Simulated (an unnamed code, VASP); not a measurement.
# GaAs in two plane-wave programs, part 2 of 3

Aim: how closely do two programs agree when they are given the same cell, functional and k mesh? The cell is taken from a series of runs on this material, whose earlier steps may have relaxed, scaled, displaced or heated it; both programs get it as it stands.

VASP 6.6.1 and the unnamed code.

So far: The structure; the unnamed code: zone-centre phonons, PBEsol, pair 1.

### Step 3. VASP: zone-centre phonons, PBEsol, pair 1

Level of this step: PBEsol; plane waves and PAW (Ga_d, As) (VASP).

The same cell, functional and mesh now go to VASP, with its own data sets.

Lines of VASP's logs that name or quote its potential files are left out.

INCAR

```
SYSTEM = GaAs
PREC = Accurate
ENCUT = 500
EDIFF = 1E-08
NELM = 120
ISMEAR = 0
SIGMA = 0.01
LREAL = .FALSE.
ALGO = Normal
GGA = PS
NBANDS = 15
LORBIT = 11
LWAVE = .FALSE.
LCHARG = .FALSE.
ISIF = 2
LDIPOL = .TRUE.
IDIPOL = 3
DIPOL = 0.5 0.5 0.402
LVHAR = .TRUE.
IBRION = 8
LASPH = .TRUE.
GGA_COMPAT = .FALSE.
EFERMI = MIDGAP
NELMDL = -8
KPAR = 2
```

POSCAR

```
GaAs
1.0
    3.9909098697      0.0000000000      0.0000000000
   -1.9954549348      3.5944785046      0.0000000000
    0.0000000000      0.0000000000     24.9000000000
Ga As
1 1
Direct
    0.3352051527      0.6704103054      0.4120525720
    0.6647948473      0.3295896946      0.3911602794
```

KPOINTS

```
Automatic mesh
0
Gamma
9 9 1
0 0 0
```

PAW data sets: Ga_d and As (PBE family, release 64).

Command:

```
$ mpirun -np 2 vasp_std
```

Numbers of over 12 decimals in the logs are rounded to 6 here.

Output:

```text
[banner, memory and clock lines left out]
running    2 mpi-ranks, on    1 nodes
 distrk:  each k-point on    1 cores,    2 groups
 distr:  one band on    1 cores,    1 groups

 POSCAR found type information on POSCAR GaAs
 POSCAR found :  2 types and       2 ions
|                                                                             |
|               ----> ADVICE to this user running VASP <----                  |
|                                                                             |
|     You enforced a specific xc type in the INCAR file but a different       |
|     [... a line on the potential file left out ...]
|     I HOPE YOU KNOW WHAT YOU ARE DOING!                                     |
|                                                                             |

 LDA part: xc-table for (Slater+PW92), standard interpolation
 POSCAR, INCAR and KPOINTS ok, starting setup
 FFT: planning ... GRIDC
 FFT: planning ... GRID_SOFT
 FFT: planning ... GRID
 WAVECAR not read
 entering main loop
       N       E                     dE             d eps       ncg     rms          rms(c)
DAV:   1     0.750064351264E+02    0.75006E+02   -0.68643E+03   926   0.823E+02
DAV:   2    -0.743456365695E+00   -0.75750E+02   -0.72714E+02   934   0.171E+02
DAV:   3    -0.813037290910E+01   -0.73869E+01   -0.73407E+01   970   0.538E+01
DAV:   4    -0.841561902742E+01   -0.28525E+00   -0.28491E+00  1073   0.118E+01
DAV:   5    -0.842172741494E+01   -0.61084E-02   -0.61077E-02   995   0.149E+00
DAV:   6    -0.842190226384E+01   -0.17485E-03   -0.17484E-03  1103   0.252E-01
DAV:   7    -0.842190369515E+01   -0.14313E-05   -0.14313E-05  1038   0.242E-02
DAV:   8    -0.842190374316E+01   -0.48008E-07   -0.47937E-07  1131   0.437E-03    0.301E+00
DAV:   9    -0.813186133015E+01    0.29004E+00   -0.60188E-01  1108   0.108E+01    0.173E+00
DAV:  10    -0.808894307383E+01    0.42918E-01   -0.15001E-01  1002   0.266E+00    0.534E-01
DAV:  11    -0.808313340407E+01    0.58097E-02   -0.20195E-02  1037   0.159E+00    0.187E-01
DAV:  12    -0.808162860920E+01    0.15048E-02   -0.34632E-03  1037   0.523E-01    0.882E-02
DAV:  13    -0.808153459449E+01    0.94015E-04   -0.45735E-04  1023   0.203E-01    0.492E-02
DAV:  14    -0.808117989466E+01    0.35470E-03   -0.76476E-04   967   0.180E-01    0.257E-02
[...]
DAV:  22    -0.808258594351E+01   -0.69225E-05   -0.15695E-07   932   0.185E-03    0.465E-04
DAV:  23    -0.808259110391E+01   -0.51604E-05   -0.20997E-07   876   0.123E-03    0.987E-05
DAV:  24    -0.808259174357E+01   -0.63966E-06   -0.88319E-09   830   0.411E-04    0.843E-05
DAV:  25    -0.808259221920E+01   -0.47563E-06   -0.74813E-09   760   0.284E-04    0.686E-05
DAV:  26    -0.808259232260E+01   -0.10339E-06   -0.69343E-10   697   0.139E-04    0.191E-05
DAV:  27    -0.808259237453E+01   -0.51936E-07   -0.50779E-10   676   0.873E-05    0.189E-05
DAV:  28    -0.808259238737E+01   -0.12839E-07    0.16186E-10   725   0.665E-05    0.822E-06
DAV:  29    -0.808259238857E+01   -0.11987E-08    0.35065E-10   767   0.528E-05
   1 F= -.80825924E+01 E0= -.80825924E+01  d E =0.000000E+00
 Linear response reoptimize wavefunctions to high precision
DAV:   1    -0.808259239218E+01   -0.36125E-08    0.37215E-10   683   0.258E-05
DAV:   2    -0.808259239215E+01    0.35470E-10    0.41225E-10   802   0.137E-05
 Linear response DOF=           6
 Linear response progress:
  Degree of freedom:   1/  6
       N       E                     dE             d eps       ncg     rms          rms(c)
RMM:   1    -0.166131364381E+00   -0.16613E+00   -0.22939E-02  1523   0.774E+00
RMM:   2    -0.164795678084E+00    0.13357E-02   -0.39206E-02  2343   0.142E+00    0.484E-02
RMM:   3    -0.164355189427E+00    0.44049E-03   -0.26471E-03  2535   0.351E-01    0.342E-02
RMM:   4    -0.164167685321E+00    0.18750E-03   -0.25461E-04  2538   0.128E-01    0.114E-02
RMM:   5    -0.164090958291E+00    0.76727E-04   -0.46396E-05  2533   0.511E-02    0.165E-03
RMM:   6    -0.164089374650E+00    0.15836E-05   -0.10102E-05  2639   0.221E-02    0.545E-04
RMM:   7    -0.164090542399E+00   -0.11677E-05   -0.24057E-06  2642   0.101E-02    0.135E-04
RMM:   8    -0.164090154780E+00    0.38762E-06   -0.61132E-07  2655   0.495E-03    0.707E-05
[...]
RMM:  11    -0.164090713546E+00   -0.21408E-06   -0.26835E-09  2633   0.700E-04    0.125E-05
RMM:  12    -0.164090736694E+00   -0.23148E-07    0.10079E-08  2626   0.379E-04    0.116E-05
RMM:  13    -0.164090795801E+00   -0.59107E-07    0.63712E-09  2577   0.211E-04    0.813E-06
RMM:  14    -0.164090913832E+00   -0.11803E-06    0.44203E-09  2525   0.124E-04    0.303E-06
RMM:  15    -0.164090868881E+00    0.44951E-07    0.19949E-09  2372   0.743E-05    0.206E-06
RMM:  16    -0.164090885647E+00   -0.16766E-07    0.10647E-09  2429   0.483E-05    0.838E-07
RMM:  17    -0.164090885417E+00    0.23088E-09    0.57210E-10  2382   0.343E-05    0.112E-06
 first order change of Fermi-energy   0.20955E-03
 force on displaced ion       1 direction 1 : -10.281   0.004   0.000
 Linear response progress:
  Degree of freedom:   2/  6
       N       E                     dE             d eps       ncg     rms          rms(c)
RMM:   1    -0.166470660153E+00   -0.16647E+00   -0.31714E-02   928   0.759E+00
RMM:   2    -0.164721021579E+00    0.17496E-02   -0.35186E-02  1417   0.141E+00    0.483E-02
[...]
RMM:   9    -0.166119499514E+00   -0.30612E-04   -0.11510E-05  1386   0.798E-03    0.127E-03
RMM:  10    -0.166112343553E+00    0.71560E-05   -0.11600E-05  1371   0.675E-03    0.510E-04
RMM:  11    -0.166111552150E+00    0.79140E-06   -0.12291E-06  1452   0.277E-03    0.343E-04
[... 3 lines left out ...]
RMM:  15    -0.166100619618E+00   -0.10210E-05   -0.38085E-09  1503   0.237E-04    0.345E-05
RMM:  16    -0.166100776462E+00   -0.15684E-06   -0.26374E-09  1505   0.179E-04    0.204E-05
RMM:  17    -0.166100871606E+00   -0.95143E-07   -0.83406E-10  1535   0.750E-05    0.100E-05
RMM:  18    -0.166101304025E+00   -0.43242E-06   -0.68916E-10  1486   0.701E-05    0.924E-06
RMM:  19    -0.166101508680E+00   -0.20466E-06   -0.19732E-10  1467   0.398E-05    0.461E-06
RMM:  20    -0.166101795182E+00   -0.28650E-06   -0.11748E-10  1483   0.323E-05    0.248E-06
RMM:  21    -0.166101851216E+00   -0.56034E-07   -0.89903E-11  1487   0.223E-05    0.931E-07
RMM:  22    -0.166101869072E+00   -0.17856E-07   -0.79920E-11  1478   0.191E-05    0.444E-07
RMM:  23    -0.166101870508E+00   -0.14358E-08   -0.67477E-11  1428   0.176E-05    0.307E-07
 first order change of Fermi-energy   0.11015E+01
 force on displaced ion       1 direction 3 :  -0.000  -0.102   2.387
 Linear response progress:
  Degree of freedom:   4/  6
       N       E                     dE             d eps       ncg     rms          rms(c)
RMM:   1    -0.456424749742E-01   -0.45642E-01    0.52763E-02  2729   0.157E+00
RMM:   2    -0.432800146785E-01    0.23625E-02   -0.45593E-03  2165   0.458E-01    0.821E-02
RMM:   3    -0.434385182979E-01   -0.15850E-03   -0.49906E-04  2388   0.151E-01    0.446E-02
RMM:   4    -0.436547212270E-01   -0.21620E-03   -0.80000E-05  2460   0.629E-02    0.564E-03
RMM:   5    -0.436773681415E-01   -0.22647E-04   -0.81739E-06  2609   0.202E-02    0.267E-03
RMM:   6    -0.436638069688E-01    0.13561E-04   -0.12506E-06  2513   0.715E-03    0.584E-04
RMM:   7    -0.436680806649E-01   -0.42737E-05   -0.27148E-07  2660   0.272E-03    0.393E-04
RMM:   8    -0.436679728477E-01    0.10782E-06   -0.32532E-08  2481   0.111E-03    0.626E-05
RMM:   9    -0.436681635323E-01   -0.19068E-06   -0.70124E-09  2590   0.428E-04    0.341E-05
RMM:  10    -0.436681523436E-01    0.11189E-07    0.22319E-09  2615   0.174E-04    0.989E-06
RMM:  11    -0.436682087376E-01   -0.56394E-07   -0.81325E-10  2617   0.761E-05    0.391E-06
RMM:  12    -0.436682053570E-01    0.33806E-08    0.76759E-10  2606   0.344E-05    0.834E-07
 first order change of Fermi-energy  -0.52385E-03
 force on displaced ion       2 direction 1 : -10.332   0.007  -0.001
 Linear response progress:
  Degree of freedom:   5/  6
       N       E                     dE             d eps       ncg     rms          rms(c)
RMM:   1    -0.459600041049E-01   -0.45960E-01    0.56286E-02  1580   0.159E+00
RMM:   2    -0.437482772685E-01    0.22117E-02   -0.49877E-03  1334   0.449E-01    0.853E-02
RMM:   3    -0.438952277644E-01   -0.14695E-03   -0.49685E-04  1464   0.152E-01    0.455E-02
RMM:   4    -0.441117277068E-01   -0.21650E-03   -0.96744E-05  1486   0.656E-02    0.622E-03
RMM:   5    -0.441366834828E-01   -0.24956E-04   -0.10387E-05  1582   0.226E-02    0.290E-03
RMM:   6    -0.441211729474E-01    0.15511E-04   -0.21681E-06  1509   0.830E-03    0.840E-04
RMM:   7    -0.441232255496E-01   -0.20526E-05   -0.21261E-07  1598   0.334E-03    0.421E-04
RMM:   8    -0.441243320475E-01   -0.11065E-05   -0.80462E-08  1475   0.149E-03    0.123E-04
RMM:   9    -0.441243071502E-01    0.24897E-07   -0.11235E-08  1553   0.595E-04    0.466E-05
RMM:  10    -0.441243189025E-01   -0.11752E-07   -0.66555E-09  1587   0.226E-04    0.117E-05
RMM:  11    -0.441244256252E-01   -0.10672E-06   -0.74431E-10  1606   0.963E-05    0.647E-06
RMM:  12    -0.441244223169E-01    0.33082E-08   -0.14466E-09  1564   0.476E-05    0.418E-06
 first order change of Fermi-energy  -0.43757E-03
 force on displaced ion       2 direction 2 :  -0.000  -9.822  -0.110
 Linear response progress:
  Degree of freedom:   6/  6
       N       E                     dE             d eps       ncg     rms          rms(c)
RMM:   1    -0.574841615158E-01   -0.57484E-01    0.31025E-02  1546   0.100E+00
RMM:   2    -0.573691352381E-01    0.11503E-03   -0.19026E-03  1460   0.268E-01    0.683E-02
RMM:   3    -0.567986866960E-01    0.57045E-03   -0.91859E-04  1430   0.146E-01    0.253E-02
[... 16 lines left out ...]
RMM:  20    -0.570813839689E-01   -0.94196E-07   -0.31580E-10  1515   0.129E-05    0.517E-07
RMM:  21    -0.570814028272E-01   -0.18858E-07   -0.39966E-10  1438   0.110E-05    0.343E-07
RMM:  22    -0.570814069357E-01   -0.41085E-08   -0.36620E-10  1435   0.100E-05    0.180E-07
 first order change of Fermi-energy  -0.12454E+01
 force on displaced ion       2 direction 3 :  -0.000  -0.107  -4.081
 Linear response finished
```

Parts of OUTCAR (step 3):

```text
ion  position               nearest neighbor table
   1  0.335  0.670  0.412-   2 2.40   2 2.40   2 2.43
   2  0.665  0.330  0.391-   1 2.40   1 2.40   1 2.43

  LATTYP: Found a base centered orthorhombic cell.
 ALAT       =     3.9909098697
 B/A-ratio  =     1.8013328399
 C/A-ratio  =     6.2391787369

 Subroutine GETGRP returns: Found  2 space group operations
 (whereof  2 operations were pure point group operations)

The static configuration has the point symmetry C_1h.

 Found     25 irreducible k-points:

   k-points           NKPTS =     25   k-points in BZ     NKDIM =     25   number of bands    NBANDS=     15

   dimension x,y,z NGX =    30 NGY =   30 NGZ =  192
   dimension x,y,z NGXF=    60 NGYF=   60 NGZF=  384

   ENCUT  =  500.0 eV  36.75 Ry    6.06 a.u.   7.28  7.50 45.40*2*pi/ulx,y,z

   NELECT =      18.0000    total number of electrons

 k-points in reciprocal lattice and weights: Automatic mesh
   0.00000000  0.00000000  0.00000000       0.012
   0.11111111  0.00000000  0.00000000       0.049
   0.22222222  0.00000000  0.00000000       0.049
   0.33333333  0.00000000  0.00000000       0.049
   0.44444444  0.00000000  0.00000000       0.049
   0.00000000  0.11111111  0.00000000       0.025
   0.11111111  0.11111111  0.00000000       0.049
   0.22222222  0.11111111  0.00000000       0.049
   0.33333333  0.11111111  0.00000000       0.049
[...]
0.00000000  0.44444444  0.00000000       0.025
   0.11111111  0.44444444  0.00000000       0.025

 dipolmoment           0.000000      0.000000     -0.051808 electrons x Angstroem

 average (electrostatic) potential at core
       1 -73.9170       2 -57.6356

  Total       -0.5312043     -1.7607805     -0.0002089     -0.0000000     -0.0001895     -0.0000000
  in kB       -2.3826762     -7.8978459     -0.0009372     -0.0000000     -0.0008498     -0.0000000
  external PRESSURE =      -3.4271531 kB  Pullay stress =       0.0000000 kB

  energy-cutoff  :      500.00
  volume of cell :      357.20
      direct lattice vectors                 reciprocal lattice vectors
     3.990909870  0.000000000  0.000000000     0.250569427  0.139102237  0.000000000
    -1.995454935  3.594478505  0.000000000     0.000000000  0.278204474  0.000000000
     0.000000000  0.000000000 24.900000000     0.000000000  0.000000000  0.040160643

 POSITION                                       TOTAL-FORCE (eV/Angst)
 -----------------------------------------------------------------------------------
      0.00000      2.40978     10.26011        -0.000000     -0.000519      0.005150
      1.99545      1.18470      9.73989         0.000000      0.000519     -0.005150
 -----------------------------------------------------------------------------------
    total drift:                                0.000000     -0.000383      0.001240

 Eigenvectors and eigenvalues of the dynamical matrix
 ----------------------------------------------------

   1 f  =    8.351032 THz    52.471081 2PiTHz  278.560438 cm-1    34.537077 meV
             X         Y         Z           dx          dy          dz
      0.000000  2.409775 10.260109     0.718846    0.000000    0.000000
      1.995455  1.184703  9.739891    -0.695170   -0.000000   -0.000000

   2 f  =    8.149533 THz    51.205028 2PiTHz  271.839170 cm-1    33.703746 meV
             X         Y         Z           dx          dy          dz
      0.000000  2.409775 10.260109     0.000000   -0.719343   -0.007303
      1.995455  1.184703  9.739891    -0.000000    0.694545    0.010002

   3 f  =    3.698534 THz    23.238576 2PiTHz  123.369824 cm-1    15.295902 meV
             X         Y         Z           dx          dy          dz
      0.000000  2.409775 10.260109    -0.000000    0.007782   -0.128575
      1.995455  1.184703  9.739891     0.000000   -0.007572    0.991640

   4 f/i=    0.003577 THz     0.022473 2PiTHz    0.119303 cm-1     0.014792 meV
             X         Y         Z           dx          dy          dz
      0.000000  2.409775 10.260109     0.000000   -0.694598   -0.000047
      1.995455  1.184703  9.739891     0.000000   -0.719398   -0.000049

   5 f/i=    0.010298 THz     0.064704 2PiTHz    0.343505 cm-1     0.042589 meV
             X         Y         Z           dx          dy          dz
      0.000000  2.409775 10.260109     0.695170    0.000000    0.000000
      1.995455  1.184703  9.739891     0.718846    0.000000    0.000000

   6 f/i=    2.956776 THz    18.577971 2PiTHz   98.627430 cm-1    12.228237 meV
             X         Y         Z           dx          dy          dz
      0.000000  2.409775 10.260109    -0.000000   -0.004321    0.991673
      1.995455  1.184703  9.739891     0.000000    0.004099    0.128644

 ELASTIC MODULI CONTR FROM IONIC RELAXATION (kBar)
 Direction    XX          YY          ZZ          XY          YZ          ZX
 --------------------------------------------------------------------------------
 XX         -66.7682    -28.1870    -50.8944     -0.0000    -14.3680     -0.0000
 YY         -28.1870    -59.7235    -52.4580     -0.0000      9.9853      0.0000
 ZZ         -50.8944    -52.4580    -58.8533     -0.0000     -0.5570     -0.0000
 XY          -0.0000     -0.0000     -0.0000    -22.3677      0.0000    -17.0873
 YZ         -14.3680      9.9853     -0.5570      0.0000     -8.4789     -0.0000
 ZX          -0.0000      0.0000     -0.0000    -17.0873     -0.0000    -13.0535
 --------------------------------------------------------------------------------

 vacuum level on the upper side and lower side of the slab         0.764         1.418
```

The gap is read on the k-mesh alone, so it is an upper bound where the band edges lie off the mesh. Energies printed during the response cycles are not total energies of the cell. The PAW data sets were made with PBE, which is usual practice but a small mismatch for other functionals.

### Step 4. Differences

Known differences besides the potentials themselves: fixed occupations in the unnamed code, narrow Gaussian smearing in VASP; the unnamed code cuts the interaction across the vacuum, VASP repeats the sheet with a dipole correction (LDIPOL); the data sets hold 28 valence electrons in the unnamed code (on its PAW soft_1 files) and 18 in VASP; the cutoff is 420 eV in the unnamed code and 500 eV in VASP; the unnamed code makes its cores anew for this functional, VASP keeps those of its PBE data sets. Total energies have different zeros and are not compared.

Compared:

```
                              quantity  unnamed  VASP  difference
frequency 1 of the sorted lists (cm⁻¹)     0.0  -98.6       +98.6
```

That frequency is where the two lists differ most. Here are all the zone-centre modes by rising frequency (cm⁻¹; imaginary ones negative). Three are rigid translations and should lie at zero:

```
program                                   modes
 unnamed     0.0, 0.0, 0.0, 132.1, 271.1, 278.2
   VASP  -98.6, -0.3, -0.1, 123.4, 271.8, 278.6
```

Not compared: the zone-centre modes one by one (VASP has an acoustic mode far from zero). Where the cell holds vacuum, a pressure given here is an average over it and none of the material.

### Step 5. The unnamed code: zone-centre phonons, PBEsol, pair 2

Second derivatives magnify differences that forces hide, and they need a tight electronic threshold.

The cell is taken from a series of runs on this material, whose earlier steps may have relaxed, scaled, displaced or heated it; both programs get it as it stands.

input.yaml

```yaml
crystal:
  lattice:
    - [4.1904553632, 0.0, 0.0]
    - [-2.0952276816, 3.4562293313, 0.0]
    - [0.0, 0.0, 24.9]
  atoms:
    - { symbol: Ga, position: [0.3308271188, 0.6616542375, 0.411906932] }
    - { symbol: As, position: [0.6691728812, 0.3383457625, 0.3913059194] }
  periodic: [true, true, false]
kpoints:
  mp_grid: { grid: [9, 9, 1] }
hamiltonian:
  xc: pbesol
  pseudopotentials: { kind: paw, paw: { folder: soft_1 }, xc_functional: pbe }
scf:
  occupations: { method: fixed }
output:
  eigenvalues: true
phonons:
  method: dfpt
```

Command:

```
$ dft run input.yaml --threads 4 --pin off --max-ram 16384MiB --backend cpu --events-out ev --progress --plain --runs-dir out
```

Output:

```text
[...]
Crystal: 2 atoms, lattice volume = 360.631 Å³
Basis set: ecut = 420 eV, 7019 PW (Γ), exchange–correlation on 60×60×360 points (8 copies of the dense FFT grid, shifted against one another)
Bands: 18, of which v1, the nominal top of the filled ones, is band 14 counted from 1 (13 counted from 0)
Symmetry: 2 space group operations
k-points: 25 of 81 (time reversal used)
[...]
k-point 2: bands = [... 10 lower, -15.9309, -8.8347, -6.6979, -6.4858, -3.1970, -1.5988 (-1.5988°), -0.0556, 0.4020]
  k-point 24: bands = [... 10 lower, -15.3217, -10.5714, -7.6488, -5.9935, -2.7163, -0.4063 (-0.4063°), 0.1825, 1.0393]
  ° read free of the cell's end (the report's vacuum.weakly_bound_levels)
[...]
ASR residual: 2.039e-4 → 0.000e0 eV/Å²; symmetrization residual: 1.267e-5 eV/Å²
  ASR residual per site (eV/Å²): 2.04e-4 1.39e-4
  Γ frequencies (cm⁻¹): 0.00 0.00 0.00 131.00 263.81 275.06
[...]
[key lines of the parts left out:]
SCF converged after 11 iterations
Free energy (F): -8555.840538 eV
Fermi energy:    -5.258764 eV
```

Wall time 29 s (4 threads of Arm Neoverse V1, shared host); peak memory 1.1 GiB.

### A fault in the set-up: the dipole correction in a response run

The input of VASP's phonon run in step 3 combines linear response (IBRION = 8) with the dipole correction (LDIPOL). VASP doesn't warn of that, but in this version the combination can spoil the modes that move atoms along the normal. The modes show it: a free slab can be moved in any direction at no cost, so three of them must be zero, yet only two lie within 10 cm⁻¹ of zero.

The rerun leaves the dipole correction out. Changes to INCAR:

```diff
-LDIPOL = .TRUE.
-IDIPOL = 3
-DIPOL = 0.5 0.5 0.402
-LVHAR = .TRUE.
-KPAR = 2
+KPAR = 8
```

KPAR shares the k points among the ranks. The runs of the test:

| run | LDIPOL |
| --- | --- |
| first run | on |
| rerun | off |
| finite displacements | on |

The modes in cm⁻¹, with imaginary ones negative and each column sorted, so that a row need not be the same vibration throughout:

| no. | first run | rerun | finite displacements | unnamed code, unchanged |
| --- | --- | --- | --- | --- |
| 1 | -98.6 | -0.3 | -0.2 | 0.0 |
| 2 | -0.3 | -0.1 | -0.1 | 0.0 |
| 3 | -0.1 | -0.1 | 0.0 | 0.0 |
| 4 | 123.4 | 131.0 | 131.1 | 132.1 |
| 5 | 271.8 | 271.8 | 271.9 | 271.1 |
| 6 | 278.6 | 278.6 | 278.7 | 278.2 |

Finite displacements (IBRION = 6) are an independent check, and do work with the dipole correction. Row by row, the rerun and that check differ by at most 0.2 cm⁻¹. The first run was on 2 MPI ranks of Intel Xeon 6975P-C (Granite Rapids), shared host. The new runs used another build of VASP 6.6.1, on 8 MPI ranks of AMD EPYC (Zen 3) in a virtual machine, shared host.

Row by row, the first run and the rerun differ most at no. 1 (-98.6 against -0.3 cm⁻¹) and no. 4 (123.4 against 131.0 cm⁻¹). Row by row, the rerun and the unnamed code differ by at most 1.2 cm⁻¹. The new values replace the first ones. The other numbers above are still those of the first settings.

(Continued in part 3 of 3.)

[Lines on the potential files, build, host, timing and source positions are cut from VASP's logs without a mark.]

[Logs are printed without paths, hosts, clocks, repeated set-up lines and the standing remarks that a program may print on its own settings, such as how far it seeks lower states.]

[Hosts, paths, dates, database ids (printed as entryN), source tags and the programs' standing remarks are cut or masked in the printed files.]

[VASP runs that did not converge can be left out without a line of their own.]
